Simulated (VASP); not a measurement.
Here is a VASP 6.6.1 calculation.

INCAR

```
ALGO = Normal ; EDIFF = 1E-8
ENCUT = 520 ; ISIF = 2
ISMEAR = 0 ; LASPH = T
LCALCEPS = T ; LCHARG = F
LMIXTAU = T ; LREAL = F
LWAVE = F ; METAGGA = R2SCAN
NELM = 100 ; PREC = Accurate
SIGMA = 0.01
```

KPOINTS

```
k-points
0
Gamma
  6 6 6
```

File POSCAR:

```
AgCl
1.0
    0.0000000000      2.7731725676      2.7731725676
    2.7731725676      0.0000000000      2.7731725676
    2.7731725676      2.7731725676      0.0000000000
Ag Cl
1 1
Direct
    0.0000000000      0.0000000000      0.0000000000
    0.5000000000      0.5000000000      0.5000000000
```

Potentials or basis: VASP PAW PBE potentials, release 64 (Ag, Cl).

Launch:

```bash
$ cat potpaw_PBE.64/Ag/POTCAR potpaw_PBE.64/Cl/POTCAR > POTCAR
$ mpirun -np 1 vasp_std > vasp.out
```

Question: What does it give for the electronic dielectric tensor (diagonal)?

Answer: 4.48.

Question: What does it give for the Born charges (mean of the diagonal)?

Answer: Ag +1.39; Cl -1.39 e.

Question: What does it give for the band gap on the k mesh?

Answer: 1.42 eV (least direct gap 3.80 eV).

Electronic dielectric tensor:
```
4.48 0.00 0.00
0.00 4.48 0.00
0.00 0.00 4.48
```

Caveat: the PAW data sets were made with another functional, which shifts forces and pressure a little. r2SCAN opens gaps a little over a GGA but as a rule still falls short of measured ones.

Run time: the VASP run behind this (2 atoms in its input) took 23 min (wall time) on one MPI rank of Intel Xeon Platinum 8559C (Emerald Rapids). The host was shared with other jobs.

Follow-up:

The output of the VASP run above holds a warning:

```
One or more components of EFIELD_PEAD are too large for comfort. In
all probability, you are too near to the onset of Zener tunneling.
Possible SOLUTIONS:
) Choose a smaller electric field.
) Use a less dense grid of k-points.
```

The finite field is too strong for this gap and k mesh. Near the onset of Zener tunnelling the polarised state is no longer stable, and the response needn't be linear. A weaker field also needs a tight EDIFF, as the signal shrinks with it.

The run was repeated with this line in the INCAR, and nothing else changed:

```
EFIELD_PEAD = 0.002 0.002 0.002
```

The warning no longer appears.

|  | first run | second run |
| --- | --- | --- |
| electronic dielectric constant, mean of the diagonal | 4.48 | 4.49 |
| largest Born charge in size, mean of the diagonal (e) | 1.39 | 1.52 |

With the change the largest Born charge rises by 0.13 e. The weaker field's signal is nearer the noise of the electronic convergence, so the difference is a guide to the uncertainty rather than a correction.

Both runs used VASP 6.6.1, the later one in a build with local bug fixes that don't change this comparison. The second took 5.5 min on one core of an Intel Xeon 6975P-C, on a shared host.
